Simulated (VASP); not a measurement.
Ga3Sb:

```xyz
8
Lattice="4.1322 0.0432 -0.0185 -0.2424 5.0475 0.0214 -0.2898 -0.1168 8.4312" Properties=species:S:1:pos:R:3 pbc="T T T"
Ga    3.8424    2.5411    2.1814
Ga   -0.0214    2.4106    6.5676
Ga    2.0969    2.4323    8.4023
Ga    1.9076    2.5121    4.3146
Ga    3.6273    4.8028    0.0594
Ga    3.6595    4.3883    4.2473
Sb    2.0075    0.2391    2.1247
Sb    1.8710    0.2298    6.1758
```

The cell was built by a generator and needn't be a form met in nature.

- Program: VASP 6.6.1
- Task: relaxation of cell and atoms
- Functional: PBE
- Potentials or basis: VASP PAW PBE potentials, release 64 (Ga_d, Sb)
- Cutoff: 520 eV
- k mesh: 6 × 5 × 3
- Occupations: gaussian, width 0.15 eV
- Spin: no spin polarisation

At the start: pressure 1.6 GPa; volume 21.99 Å³/atom.

How do energy, volume and symmetry change on relaxing?

Over 44 steps the energy falls by 46.1 meV/atom and the volume is 22.13 Å³/atom (+0.6 %); space group P1 (No. 1, to 0.05 Å).

Step by step:
| step | energy change (eV) | largest force (eV/Å) | pressure (GPa) | volume (Å³) |
| --- | --- | --- | --- | --- |
| 1 | 0.0000 | 0.8528 | 1.55 | 175.93 |
| 3 | -0.1901 | 0.3311 | -1.48 | 185.64 |
| 5 | -0.2675 | 0.2996 | 0.24 | 178.06 |
| 7 | -0.3133 | 0.1788 | 0.17 | 177.45 |
| 9 | -0.3194 | 0.1896 | 0.31 | 177.08 |
| 11 | -0.3332 | 0.1160 | -0.51 | 180.58 |
| 13 | -0.3460 | 0.0779 | -0.20 | 178.92 |
| 15 | -0.3532 | 0.0848 | 0.04 | 177.65 |
| 17 | -0.3571 | 0.0941 | 0.06 | 177.42 |
| 19 | -0.3579 | 0.1130 | 0.05 | 177.32 |
| 21 | -0.3615 | 0.0831 | 0.28 | 176.87 |
| 23 | -0.3645 | 0.0598 | -0.15 | 178.04 |
| 25 | -0.3641 | 0.0552 | 0.19 | 175.84 |
| 27 | -0.3652 | 0.0855 | 0.16 | 176.63 |
| 29 | -0.3653 | 0.0594 | 0.16 | 176.89 |
| 31 | -0.3662 | 0.0486 | 0.00 | 177.06 |
| 33 | -0.3675 | 0.0436 | 0.10 | 176.82 |
| 35 | -0.3676 | 0.0465 | 0.18 | 176.86 |
| 37 | -0.3679 | 0.0477 | 0.12 | 177.44 |
| 39 | -0.3679 | 0.0557 | 0.01 | 177.50 |
| 41 | -0.3679 | 0.0484 | -0.14 | 177.51 |
| 43 | -0.3682 | 0.0475 | 0.14 | 177.10 |
| 44 | -0.3685 | 0.0243 | 0.12 | 177.07 |

Final structure:
```
CELL_PARAMETERS angstrom
4.17021 0.08646 -0.02202
-0.19128 5.07367 0.04256
-0.30471 -0.08839 8.36303
ATOMIC_POSITIONS crystal
Ga 0.03445 0.50374 0.25693
Ga 0.03775 0.50087 0.77199
Ga 0.55187 0.49246 0.00522
Ga 0.52801 0.48391 0.51586
Ga 0.99346 0.93979 0.00155
Ga 0.98951 0.89732 0.49821
Sb 0.49257 0.06663 0.25032
Sb 0.48184 0.03954 0.74246
```

The PBE cell relaxation behind this (8 atoms in its input) needed 14 min (wall time) on 4 MPI ranks of Intel Xeon Platinum 8488C (Sapphire Rapids). Launch command: `mpirun -np 4 vasp_std > vasp.out`. The host was shared with other jobs.

Refining the calculation:

The output of the VASP run above holds a warning:

```
You have a (more or less) 'small supercell' and for smaller cells
it is recommended to use the reciprocal-space projection scheme!
The real-space optimization is not efficient for small cells and it
is also less accurate ...
Therefore, set LREAL=.FALSE. in the INCAR file.
```

LREAL = Auto evaluates the projectors on a real-space grid. That approximation is meant to save time in large cells, and LREAL = .FALSE. avoids its error.

The run was repeated with this line in the INCAR, and nothing else changed:

```
LREAL = .FALSE.
```

The warning no longer appears.

|  | first run | second run |
| --- | --- | --- |
| relaxed volume per atom (Å³) | 22.13 | 22.15 |

Here the values hardly move, which could only be known by checking.

Both runs used VASP 6.6.1, the later one in a build with local bug fixes. The second took 49 min on one core of an Intel Xeon 6975P-C, on a shared host.
